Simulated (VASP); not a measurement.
A run of VASP 6.6.1 is set up as follows.

POSCAR

```
SiC
1.0
    0.0000000000      2.1790000000      2.1790000000
    2.1790000000      0.0000000000      2.1790000000
    2.1790000000      2.1790000000      0.0000000000
Si C
1 1
Direct
    0.0000000000      0.0000000000      0.0000000000
    0.2500000000      0.2500000000      0.2500000000
```

The input INCAR.step1:

```
PREC = Accurate
ENCUT = 500
EDIFF = 1E-8
ISMEAR = 0
SIGMA = 0.01
LREAL = False
LASPH = True
NELM = 80
ALGO = Normal
LWAVE = True
LCHARG = False
GGA = PE
```

Contents of INCAR.step2:

```
PREC = Accurate
ENCUT = 500
EDIFF = 1E-8
ISMEAR = 0
SIGMA = 0.01
LREAL = False
LASPH = True
NELM = 1
ALGO = Exact
LWAVE = True
LCHARG = False
GGA = PE
NBANDS = 404
LOPTICS = True
ISTART = 1
```

File INCAR.step3:

```
PREC = Accurate
ENCUT = 500
EDIFF = 1E-8
ISMEAR = 0
SIGMA = 0.01
LREAL = False
LASPH = True
ALGO = EVGW0
LWAVE = False
LCHARG = False
GGA = PE
NELMGW = 1
NBANDS = 404
ENCUTGW = 200
NOMEGA = 48
PRECFOCK = Fast
ISTART = 1
NBANDSGW = 12
```

Contents of KPOINTS:

```
Automatic mesh
0
Gamma
  2 2 2
```

Potentials or basis: VASP PAW PBE potentials, release 64 (Si_GW, C_GW).

Run with:

```bash
$ cat potpaw_PBE.64/Si_GW/POTCAR potpaw_PBE.64/C_GW/POTCAR > POTCAR
$ cp INCAR.step1 INCAR
$ mpirun -np 1 vasp_std > vasp.out
$ cp INCAR.step2 INCAR
$ mpirun -np 1 vasp_std > vasp.out
$ cp INCAR.step3 INCAR
$ mpirun -np 1 vasp_std > vasp.out
```

Question: Predict the quasiparticle gap.

Answer: 1.59 eV.

Question: Estimate the least direct quasiparticle gap.

Answer: 5.11 eV.

Question: Estimate the band gap on the k mesh, mean-field level.

Answer: 0.94 eV, indirect (least direct gap 4.30 eV).

Caveat: the k points lie up to 1.25 Å⁻¹ apart; screening cutoff and mesh are small and nothing is extrapolated, so the quasiparticle values aren't converged. A k mesh can miss the band edges.

Cost: the VASP run behind this (2 atoms in its input) took 39 s on one MPI rank of Intel Xeon 8259CL. The host was shared with other jobs.

A closer look at the VASP input:

The output of the VASP run above holds a warning:

```
Automatic setting of frequency mesh for GW failed. Frequency mesh
properly not suitable for determining QP energies. Consider
increasing number of kpoints.
```

The frequency grid, with NOMEGA = 48 and OMEGAMAX left to VASP, is too coarse for a Kohn–Sham gap of 0.94 eV. The warning speaks of k-points, but it appears when OMEGAMAX/NOMEGA is more than about half the Kohn–Sham gap, and a denser frequency grid ends it on the same k mesh.

So the calculation was run again with these lines in the INCAR, and nothing else changed:

```
NOMEGA = 96
OMEGAMAX = 30
```

The warning no longer appears. A third run, with NOMEGA = 192, tests whether that is enough.

|  | first run | second run | third run |
| --- | --- | --- | --- |
| quasiparticle gap (eV) | 1.59 | 1.54 | 1.64 |
| least direct quasiparticle gap (eV) | 5.11 | 5.11 | 5.13 |

The gap is not yet settled: the two finer grids differ by 0.10 eV. VASP's default broadening (CSHIFT) shrinks with the grid's spacing, so finer grids also sharpen the poles, and the three values, 1.54 to 1.64 eV, show the uncertainty from this source. The k mesh, the bands and the response cutoff are unchanged, so this says nothing about their convergence.

All runs used VASP 6.6.1, the later ones in a build with local bug fixes that don't change this comparison. The second took 10 s on one core of an Intel Xeon 6975P-C, on a shared host.
